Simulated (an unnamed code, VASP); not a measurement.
# WSeS: VASP beside the unnamed code, part 2 of 3

Wanted: the spread between two codes on one cell, functional and k mesh. The cell is taken from a series of runs on this material, whose earlier steps may have relaxed, scaled, displaced or heated it; both programs get it as it stands.

VASP 6.6.1 and the unnamed code.

So far: Set-up; the unnamed code: zone-centre phonons, PBEsol, pair 1.

### Step 3. VASP: zone-centre phonons, PBEsol, pair 1

Level of this step: PBEsol, no spin polarisation; plane waves and PAW (W, S, Se) (VASP).

The same cell, functional and mesh now go to VASP, with its own data sets.

Lines of VASP's logs that name or quote its potential files are left out.

The input, INCAR:

```
SYSTEM = WSeS
PREC = Accurate
ENCUT = 600
EDIFF = 1E-08
NELM = 120
ISMEAR = 0
SIGMA = 0.01
LREAL = .FALSE.
ALGO = Normal
GGA = PS
NBANDS = 15
LASPH = .TRUE.
LORBIT = 11
LWAVE = .FALSE.
LCHARG = .FALSE.
ISIF = 2
LDIPOL = .TRUE.
IDIPOL = 3
DIPOL = 0.5 0.5 0.328
LVHAR = .TRUE.
IBRION = 8
GGA_COMPAT = .FALSE.
EFERMI = MIDGAP
NELMDL = -8
KPAR = 2
```

The input, POSCAR:

```
WSeS
1.0
    3.3673460294      0.0000000000      0.0000000000
   -1.6836730147      2.7773401950      0.0000000000
    0.0000000000      0.0000000000     30.4000000000
W S Se
1 1 1
Direct
    0.3311386523      0.6622773045      0.3297435554
    0.6678885186      0.3357770370      0.3792071778
    0.6676394960      0.3352789918      0.2746018984
```

The input, KPOINTS:

```
Automatic mesh
0
Gamma
12 12 1
0 0 0
```

The projector-augmented-wave data sets are W, S and Se (PBE family, release 64).

Started as:

```console
> mpirun -np 2 vasp_std
```

Numbers of over 12 decimals in the logs are rounded to 6 here.

The log of the run:

```text
[banner, memory and clock lines left out]
running    2 mpi-ranks, on    1 nodes
 distrk:  each k-point on    1 cores,    2 groups
 distr:  one band on    1 cores,    1 groups

 POSCAR found type information on POSCAR W S Se
 POSCAR found :  3 types and       3 ions
|                                                                             |
|               ----> ADVICE to this user running VASP <----                  |
|                                                                             |
|     You enforced a specific xc type in the INCAR file but a different       |
|     [... a line on the potential file left out ...]
|     I HOPE YOU KNOW WHAT YOU ARE DOING!                                     |
|                                                                             |

 LDA part: xc-table for (Slater+PW92), standard interpolation
 POSCAR, INCAR and KPOINTS ok, starting setup
 FFT: planning ... GRIDC
 FFT: planning ... GRID_SOFT
 FFT: planning ... GRID
 WAVECAR not read
 entering main loop
       N       E                     dE             d eps       ncg     rms          rms(c)
DAV:   1     0.143464503920E+03    0.14346E+03   -0.60011E+03  1290   0.939E+02
DAV:   2    -0.605078440732E+01   -0.14952E+03   -0.13914E+03  2275   0.159E+02
DAV:   3    -0.250462967116E+02   -0.18996E+02   -0.18837E+02  1829   0.728E+01
[... 7 lines left out ...]
DAV:  11    -0.241889459183E+02    0.80319E-01   -0.16056E-01  1661   0.350E+00    0.739E-01
DAV:  12    -0.241878383921E+02    0.11075E-02   -0.27722E-02  1815   0.114E+00    0.280E-01
DAV:  13    -0.241865740004E+02    0.12644E-02   -0.44695E-03  1822   0.493E-01    0.158E-01
DAV:  14    -0.241864764520E+02    0.97548E-04   -0.43843E-04  1815   0.156E-01    0.786E-02
[...]
DAV:  24    -0.241869200026E+02   -0.32802E-05   -0.58803E-08  1663   0.762E-04    0.345E-04
DAV:  25    -0.241869230545E+02   -0.30519E-05   -0.80903E-08  1619   0.894E-04    0.372E-04
DAV:  26    -0.241869242497E+02   -0.11953E-05   -0.16858E-08  1499   0.458E-04    0.132E-04
DAV:  27    -0.241869248401E+02   -0.59038E-06   -0.57188E-09  1453   0.237E-04    0.112E-04
DAV:  28    -0.241869251578E+02   -0.31769E-06   -0.13951E-09  1430   0.132E-04    0.772E-05
DAV:  29    -0.241869253232E+02   -0.16543E-06   -0.75653E-10  1345   0.106E-04    0.441E-05
DAV:  30    -0.241869253715E+02   -0.48223E-07    0.37607E-10  1373   0.727E-05    0.291E-05
DAV:  31    -0.241869253762E+02   -0.47444E-08    0.67722E-10  1429   0.250E-05
   1 F= -.24186925E+02 E0= -.24186925E+02  d E =0.000000E+00
 Linear response reoptimize wavefunctions to high precision
DAV:   1    -0.241869253814E+02   -0.52108E-08    0.68810E-10  1282   0.161E-05
DAV:   2    -0.241869253814E+02    0.18190E-11    0.70805E-10  1380   0.602E-06
 Linear response DOF=           9
 Linear response progress:
  Degree of freedom:   1/  9
       N       E                     dE             d eps       ncg     rms          rms(c)
RMM:   1    -0.114487660697E+00   -0.11449E+00   -0.10125E-01  4076   0.176E+00
RMM:   2    -0.109972637448E+00    0.45150E-02   -0.33161E-03  3461   0.358E-01    0.172E-01
RMM:   3    -0.109493562045E+00    0.47908E-03   -0.28926E-04  3521   0.910E-02    0.103E-01
RMM:   4    -0.109354677534E+00    0.13888E-03   -0.33528E-04  3480   0.109E-01    0.128E-02
RMM:   5    -0.109387730851E+00   -0.33053E-04   -0.49723E-06  3916   0.151E-02    0.368E-03
RMM:   6    -0.109396956483E+00   -0.92256E-05   -0.20945E-07  3924   0.322E-03    0.608E-04
[...]
RMM:  10    -0.955800704137E-01    0.15181E-06   -0.46260E-08  4062   0.731E-05    0.180E-05
RMM:  11    -0.955801402350E-01   -0.69821E-07   -0.60129E-08  4096   0.537E-05    0.594E-06
RMM:  12    -0.955801419659E-01   -0.17309E-08    0.20272E-08  4130   0.481E-05    0.181E-06
 first order change of Fermi-energy  -0.38465E-03
 force on displaced ion       2 direction 1 :  -9.655  -0.002  -0.000
 Linear response progress:
  Degree of freedom:   5/  9
       N       E                     dE             d eps       ncg     rms          rms(c)
RMM:   1    -0.954464479492E-01   -0.95446E-01    0.10517E-02  3094   0.208E+00
RMM:   2    -0.936570704131E-01    0.17894E-02   -0.25550E-03  2072   0.386E-01    0.134E-01
RMM:   3    -0.938328245186E-01   -0.17575E-03   -0.11736E-04  2097   0.695E-02    0.779E-02
RMM:   4    -0.940899768742E-01   -0.25715E-03   -0.72475E-05  2196   0.443E-02    0.143E-02
RMM:   5    -0.940521547038E-01    0.37822E-04   -0.33734E-06  2311   0.108E-02    0.774E-03
RMM:   6    -0.940145043989E-01    0.37650E-04   -0.15854E-06  2209   0.587E-03    0.236E-03
RMM:   7    -0.940143658761E-01    0.13852E-06   -0.79150E-08  2326   0.111E-03    0.146E-03
RMM:   8    -0.940246267469E-01   -0.10261E-04   -0.63101E-08  2117   0.130E-03    0.349E-04
[...]
RMM:   8    -0.143939225808E+00   -0.90482E-04   -0.21821E-06  2285   0.640E-03    0.239E-03
RMM:   9    -0.144000139969E+00   -0.60914E-04   -0.18596E-06  2221   0.472E-03    0.115E-03
RMM:  10    -0.144052103251E+00   -0.51963E-04   -0.11415E-06  2295   0.335E-03    0.579E-04
RMM:  11    -0.144070805402E+00   -0.18702E-04   -0.68996E-07  2401   0.212E-03    0.307E-04
RMM:  12    -0.144074612861E+00   -0.38075E-05    0.46983E-07  2440   0.137E-03    0.151E-04
RMM:  13    -0.144080145439E+00   -0.55326E-05    0.76685E-07  2440   0.937E-04    0.906E-05
RMM:  14    -0.144078544331E+00    0.16011E-05   -0.64955E-07  2501   0.545E-04    0.541E-05
[...]
RMM:  19    -0.144075396130E+00    0.11442E-06   -0.21789E-08  2295   0.540E-05    0.321E-06
RMM:  20    -0.144075360691E+00    0.35439E-07   -0.14313E-08  2236   0.490E-05    0.945E-07
RMM:  21    -0.144075393956E+00   -0.33265E-07   -0.37294E-08  2248   0.475E-05    0.128E-06
RMM:  22    -0.144075432990E+00   -0.39033E-07   -0.52590E-09  2212   0.456E-05    0.663E-07
RMM:  23    -0.144075471173E+00   -0.38183E-07   -0.65208E-09  2103   0.453E-05    0.477E-07
RMM:  24    -0.144075519558E+00   -0.48385E-07    0.16381E-09  2322   0.455E-05    0.337E-07
RMM:  25    -0.144075530498E+00   -0.10939E-07    0.15308E-09  2082   0.449E-05    0.202E-07
RMM:  26    -0.144075539303E+00   -0.88054E-08    0.10264E-09  2102   0.450E-05    0.429E-08
 first order change of Fermi-energy  -0.41607E+00
 force on displaced ion       2 direction 3 :   0.000  -0.820 -18.861
 Linear response progress:
  Degree of freedom:   7/  9
       N       E                     dE             d eps       ncg     rms          rms(c)
RMM:   1    -0.717322786560E-01   -0.71732E-01    0.43225E-02  5311   0.151E+00
RMM:   2    -0.708594924350E-01    0.87279E-03   -0.18920E-03  3638   0.301E-01    0.970E-02
RMM:   3    -0.709464168727E-01   -0.86924E-04   -0.80088E-05  3671   0.494E-02    0.579E-02
RMM:   4    -0.710966626683E-01   -0.15025E-03   -0.34235E-05  3778   0.334E-02    0.744E-03
RMM:   5    -0.710603006323E-01    0.36362E-04   -0.13096E-06  3844   0.697E-03    0.215E-03
RMM:   6    -0.710497818920E-01    0.10519E-04   -0.11524E-07  4013   0.193E-03    0.613E-04
RMM:   7    -0.710531897337E-01   -0.34078E-05   -0.42359E-08  3857   0.797E-04    0.155E-04
RMM:   8    -0.710527735507E-01    0.41618E-06   -0.33456E-08  4076   0.182E-04    0.462E-05
RMM:   9    -0.710525301052E-01    0.24345E-06   -0.81229E-09  4110   0.629E-05    0.200E-05
RMM:  10    -0.710523461045E-01    0.18400E-06    0.92016E-09  3932   0.515E-05    0.373E-06
RMM:  11    -0.710523520329E-01   -0.59284E-08   -0.16534E-08  4184   0.341E-05    0.295E-06
 first order change of Fermi-energy  -0.34809E-03
 force on displaced ion       3 direction 1 :  -8.634  -0.001   0.001
 Linear response progress:
  Degree of freedom:   8/  9
       N       E                     dE             d eps       ncg     rms          rms(c)
RMM:   1    -0.703488475893E-01   -0.70349E-01    0.37834E-02  3028   0.149E+00
RMM:   2    -0.693642105555E-01    0.98464E-03   -0.18593E-03  2103   0.293E-01    0.954E-02
RMM:   3    -0.694430343792E-01   -0.78824E-04   -0.71284E-05  2146   0.463E-02    0.576E-02
RMM:   4    -0.695807552653E-01   -0.13772E-03   -0.31730E-05  2205   0.321E-02    0.819E-03
RMM:   5    -0.695640149705E-01    0.16740E-04   -0.87147E-07  2275   0.678E-03    0.466E-03
RMM:   6    -0.695389349867E-01    0.25080E-04   -0.62641E-07  2168   0.383E-03    0.674E-04
RMM:   7    -0.695391873055E-01   -0.25232E-06   -0.58176E-08  2374   0.692E-04    0.302E-04
RMM:   8    -0.695410256622E-01   -0.18384E-05    0.35405E-09  2151   0.375E-04    0.794E-05
RMM:   9    -0.695407718608E-01    0.25380E-06   -0.68264E-09  2393   0.105E-04    0.265E-05
RMM:  10    -0.695405372821E-01    0.23458E-06   -0.49707E-09  2262   0.519E-05    0.103E-05
RMM:  11    -0.695404918639E-01    0.45418E-07   -0.75338E-09  2369   0.379E-05    0.270E-06
RMM:  12    -0.695404922035E-01   -0.33963E-09    0.20219E-08  2275   0.327E-05    0.165E-06
 first order change of Fermi-energy   0.38698E-01
 force on displaced ion       3 direction 2 :  -0.000  -9.153   0.694
 Linear response progress:
  Degree of freedom:   9/  9
       N       E                     dE             d eps       ncg     rms          rms(c)
RMM:   1    -0.142396374587E+00   -0.14240E+00    0.79730E-02  3649   0.195E+00
RMM:   2    -0.125264935194E+00    0.17131E-01   -0.10711E-02  2241   0.672E-01    0.309E-01
RMM:   3    -0.121039294733E+00    0.42256E-02   -0.12699E-02  2285   0.396E-01    0.218E-01
[... 8 lines left out ...]
RMM:  12    -0.120916439909E+00   -0.86234E-05   -0.49758E-07  2488   0.182E-03    0.277E-04
RMM:  13    -0.120919054799E+00   -0.26149E-05    0.28658E-07  2503   0.778E-04    0.115E-04
RMM:  14    -0.120918583641E+00    0.47116E-06    0.74762E-07  2512   0.599E-04    0.607E-05
[...]
RMM:  19    -0.120914242471E+00    0.13640E-06   -0.51912E-08  2343   0.427E-05    0.271E-06
RMM:  20    -0.120914208171E+00    0.34301E-07   -0.13760E-08  2290   0.359E-05    0.155E-06
RMM:  21    -0.120914281618E+00   -0.73447E-07   -0.13677E-08  2247   0.329E-05    0.148E-06
RMM:  22    -0.120914334016E+00   -0.52398E-07   -0.97312E-09  2228   0.320E-05    0.847E-07
RMM:  23    -0.120914382911E+00   -0.48894E-07   -0.12123E-08  2316   0.314E-05    0.838E-07
RMM:  24    -0.120914416454E+00   -0.33543E-07   -0.33640E-10  2137   0.307E-05    0.513E-07
RMM:  25    -0.120914433434E+00   -0.16980E-07   -0.38798E-09  2148   0.305E-05    0.266E-07
RMM:  26    -0.120914438514E+00   -0.50799E-08   -0.22227E-09  2039   0.303E-05    0.148E-07
 first order change of Fermi-energy  -0.10780E+01
 force on displaced ion       3 direction 3 :   0.000   0.698 -18.202
 Linear response finished
```

From OUTCAR (step 3):

```text
ion  position               nearest neighbor table
   1  0.331  0.662  0.330-   2 2.40   2 2.43   2 2.43   3 2.51   3 2.54   3 2.54
   2  0.668  0.336  0.379-   1 2.40   1 2.43   1 2.43
   3  0.668  0.335  0.275-   1 2.51   1 2.54   1 2.54

  LATTYP: Found a base centered orthorhombic cell.
 ALAT       =     3.3673460294
 B/A-ratio  =     1.6495721977
 C/A-ratio  =     9.0278812259

 Subroutine GETGRP returns: Found  2 space group operations
 (whereof  2 operations were pure point group operations)

The static configuration has the point symmetry C_1h.

 Found     43 irreducible k-points:

   k-points           NKPTS =     43   k-points in BZ     NKDIM =     43   number of bands    NBANDS=     15

   dimension x,y,z NGX =    28 NGY =   28 NGZ =  250
   dimension x,y,z NGXF=    56 NGYF=   56 NGZF=  500

   ENCUT  =  600.0 eV  44.10 Ry    6.64 a.u.   6.73  6.49 60.72*2*pi/ulx,y,z

   NELECT =      18.0000    total number of electrons

 k-points in reciprocal lattice and weights: Automatic mesh
   0.00000000  0.00000000  0.00000000       0.007
   0.08333333  0.00000000  0.00000000       0.028
   0.16666667  0.00000000  0.00000000       0.028
   0.25000000  0.00000000  0.00000000       0.028
   0.33333333  0.00000000  0.00000000       0.028
   0.41666667  0.00000000  0.00000000       0.028
   0.50000000  0.00000000  0.00000000       0.014
   0.00000000  0.08333333  0.00000000       0.014
   0.08333333  0.08333333  0.00000000       0.028
[...]
0.16666667  0.41666667  0.00000000       0.014
   0.00000000  0.50000000  0.00000000       0.007

 dipolmoment           0.000000      0.000000      0.034378 electrons x Angstroem

 average (electrostatic) potential at core
       1 -48.7607       2 -94.7511       3 -61.3815

  Total       -3.5094728     -0.9645525     -0.0952064      0.0000000     -0.0004412      0.0000000
  in kB      -19.7770745     -5.4355818     -0.5365204      0.0000000     -0.0024865      0.0000000
  external PRESSURE =      -8.5830589 kB  Pullay stress =       0.0000000 kB

  energy-cutoff  :      600.00
  volume of cell :      284.31
      direct lattice vectors                 reciprocal lattice vectors
     3.367346029  0.000000000  0.000000000     0.296969777  0.180028360  0.000000000
    -1.683673015  2.777340195  0.000000000     0.000000000  0.360056720  0.000000000
     0.000000000  0.000000000 30.400000000     0.000000000  0.000000000  0.032894737

 POSITION                                       TOTAL-FORCE (eV/Angst)
 -----------------------------------------------------------------------------------
      0.00000      1.83937     10.02420         0.000000     -0.002239      0.010405
      1.68367      0.93257     11.52790         0.000000      0.001018     -0.033533
      1.68367      0.93118      8.34790         0.000000      0.001221      0.023128
 -----------------------------------------------------------------------------------
    total drift:                               -0.000000      0.000031     -0.000062

 Eigenvectors and eigenvalues of the dynamical matrix
 ----------------------------------------------------

   1 f  =   12.853128 THz    80.758586 2PiTHz  428.734204 cm-1    53.156243 meV
             X         Y         Z           dx          dy          dz
      0.000000  1.839369 10.024204    -0.000000   -0.037894   -0.378800
      1.683673  0.932567 11.527898     0.000000    0.093962    0.915521
      1.683673  0.931184  8.347898     0.000000   -0.001965    0.089797

   2 f  =    9.814498 THz    61.666309 2PiTHz  327.376410 cm-1    40.589483 meV
             X         Y         Z           dx          dy          dz
      0.000000  1.839369 10.024204    -0.000000   -0.463754    0.054129
      1.683673  0.932567 11.527898     0.000000    0.865143   -0.080199
      1.683673  0.931184  8.347898     0.000000    0.156337   -0.051547

   3 f  =    9.506149 THz    59.728897 2PiTHz  317.091004 cm-1    39.314256 meV
             X         Y         Z           dx          dy          dz
      0.000000  1.839369 10.024204    -0.461223    0.000000   -0.000000
      1.683673  0.932567 11.527898     0.875188   -0.000000    0.000000
      1.683673  0.931184  8.347898     0.146015   -0.000000    0.000000

   4 f  =    8.443717 THz    53.053441 2PiTHz  281.652097 cm-1    34.920394 meV
             X         Y         Z           dx          dy          dz
      0.000000  1.839369 10.024204    -0.000000   -0.008921    0.398163
      1.683673  0.932567 11.527898     0.000000   -0.068385    0.257423
      1.683673  0.931184  8.347898    -0.000000    0.057379   -0.875872

   5 f  =    6.045034 THz    37.982067 2PiTHz  201.640620 cm-1    25.000239 meV
             X         Y         Z           dx          dy          dz
      0.000000  1.839369 10.024204    -0.000000   -0.399958   -0.032539
      1.683673  0.932567 11.527898    -0.000000   -0.359544    0.001545
      1.683673  0.931184  8.347898     0.000000    0.839287    0.072790

   6 f  =    5.905925 THz    37.108023 2PiTHz  197.000462 cm-1    24.424933 meV
             X         Y         Z           dx          dy          dz
      0.000000  1.839369 10.024204     0.404681   -0.000000   -0.000000
      1.683673  0.932567 11.527898     0.353942   -0.000000    0.000000
      1.683673  0.931184  8.347898    -0.843183    0.000000    0.000000

   7 f/i=    0.000428 THz     0.002692 2PiTHz    0.014293 cm-1     0.001772 meV
             X         Y         Z           dx          dy          dz
      0.000000  1.839369 10.024204     0.789624   -0.000000   -0.000000
      1.683673  0.932567 11.527898     0.329805   -0.000000    0.000000
      1.683673  0.931184  8.347898     0.517418   -0.000000   -0.000000

   8 f/i=    0.001107 THz     0.006955 2PiTHz    0.036924 cm-1     0.004578 meV
             X         Y         Z           dx          dy          dz
      0.000000  1.839369 10.024204    -0.000000   -0.789587   -0.000014
      1.683673  0.932567 11.527898    -0.000000   -0.329734    0.000054
      1.683673  0.931184  8.347898    -0.000000   -0.517521   -0.000107

   9 f/i=    0.792556 THz     4.979778 2PiTHz   26.436831 cm-1     3.277748 meV
             X         Y         Z           dx          dy          dz
      0.000000  1.839369 10.024204    -0.000000   -0.001531   -0.833059
      1.683673  0.932567 11.527898    -0.000000   -0.005147   -0.298532
      1.683673  0.931184  8.347898    -0.000000    0.005703   -0.465650

 ELASTIC MODULI CONTR FROM IONIC RELAXATION (kBar)
 Direction    XX          YY          ZZ          XY          YZ          ZX
 --------------------------------------------------------------------------------
 XX         -94.3420    -57.7520   -208.0390      0.0000      2.2499     -0.0000
 YY         -57.7520    -87.7762   -192.8175      0.0000     -3.0657      0.0000
 ZZ        -208.0390   -192.8175   -541.5952      0.0000      0.9768     -0.0000
 XY           0.0000      0.0000      0.0000     -3.7709      0.0000      4.5842
 YZ           2.2499     -3.0657      0.9768      0.0000   -274.1492     -0.0000
 ZX          -0.0000      0.0000     -0.0000      4.5842     -0.0000   -236.0368
 --------------------------------------------------------------------------------

 vacuum level on the upper side and lower side of the slab         2.488         1.823
```

This run has no spin polarisation, so a moment on W, if there is one, isn't seen. The gap is read on the k-mesh alone, so it is an upper bound where the band edges lie off the mesh. Energies printed during the response cycles are not total energies of the cell. The PAW data sets were made with PBE, which is usual practice but a small mismatch for other functionals. The data set W keeps the semicore shell frozen, which is cheaper and a little less accurate.

### Step 4. Side by side

Known differences besides the potentials themselves: fixed occupations in the unnamed code, narrow Gaussian smearing in VASP; the unnamed code cuts the interaction across the vacuum, VASP repeats the sheet with a dipole correction (LDIPOL); the data sets hold 36 valence electrons in the unnamed code (on its PAW soft_1 files) and 18 in VASP; the cutoff is 420 eV in the unnamed code and 600 eV in VASP; the unnamed code makes its cores anew for this functional, VASP keeps those of its PBE data sets. Total energies have different zeros and are not compared.

Compared:

```tsv
quantity	unnamed code	VASP	difference
frequency 1 of the sorted lists (cm⁻¹)	0.0	-26.4	+26.4
```

That frequency is where the two lists differ most. Here are all the zone-centre modes by rising frequency (cm⁻¹; imaginary ones negative). Three are rigid translations and should lie at zero:

```tsv
program	modes
unnamed code	0.0, 0.0, 0.0, 196.3, 200.9, 277.8, 315.6, 325.5, 409.1
VASP	-26.4, 0.0, 0.0, 197.0, 201.6, 281.7, 317.1, 327.4, 428.7
```

Not compared: the zone-centre modes one by one (VASP has an acoustic mode far from zero). Where the cell holds vacuum, a pressure given here is an average over it and none of the material.

### A fault in the set-up: the dipole correction in a response run

The input of VASP's phonon run in step 3 combines linear response (IBRION = 8) with the dipole correction (LDIPOL). VASP doesn't warn of that, but in this version the combination can spoil the modes that move atoms along the normal. The modes show it: a free slab can be moved in any direction at no cost, so three of them must be zero, yet only two lie within 10 cm⁻¹ of zero.

The rerun leaves the dipole correction out. Changes to INCAR:

```diff
-LDIPOL = .TRUE.
-IDIPOL = 3
-DIPOL = 0.5 0.5 0.328
-LVHAR = .TRUE.
-KPAR = 2
+KPAR = 16
```

KPAR shares the k points among the ranks. The runs side by side:

| run | LDIPOL |
| --- | --- |
| first run | on |
| rerun | off |
| finite displacements | on |

The modes in cm⁻¹, with imaginary ones negative and each column sorted, so that a row need not be the same vibration throughout:

| no. | first run | rerun | finite displacements | unnamed code, unchanged |
| --- | --- | --- | --- | --- |
| 1 | -26.4 | 0.0 | 0.0 | 0.0 |
| 2 | 0.0 | 0.0 | 0.0 | 0.0 |
| 3 | 0.0 | 0.0 | 0.0 | 0.0 |
| 4 | 197.0 | 197.0 | 197.0 | 196.3 |
| 5 | 201.6 | 201.6 | 201.6 | 200.9 |
| 6 | 281.7 | 279.6 | 279.6 | 277.8 |
| 7 | 317.1 | 317.1 | 317.1 | 315.6 |
| 8 | 327.4 | 327.0 | 327.0 | 325.5 |
| 9 | 428.7 | 411.8 | 411.7 | 409.1 |

Finite displacements (IBRION = 6) are an independent check, and do work with the dipole correction. Row by row, the rerun and that check differ by at most 0.1 cm⁻¹. The first run was on 2 MPI ranks of Intel Xeon Platinum 8375C at 2.90GHz (Ice Lake), shared host. The new runs used another build of VASP 6.6.1, on 16 MPI ranks of AMD EPYC (Zen 4) in a virtual machine, shared host.

Row by row, the first run and the rerun differ most at no. 1 (-26.4 against 0.0 cm⁻¹) and no. 9 (428.7 against 411.8 cm⁻¹). Row by row, the rerun and the unnamed code differ by at most 2.7 cm⁻¹. The new values replace the first ones. The other numbers above are still those of the first settings.

(Part 2 of 3 ends here.)

[Lines on the potential files, build, host, timing and source positions are cut from VASP's logs without a mark.]

[Logs are printed without paths, hosts, clocks, repeated set-up lines and the standing remarks that a program may print on its own settings, such as how far it seeks lower states.]

[Hosts, paths, dates, database ids (printed as entryN), source tags and the programs' standing remarks are cut or masked in the printed files.]

[VASP runs that did not converge can be left out without a line of their own.]
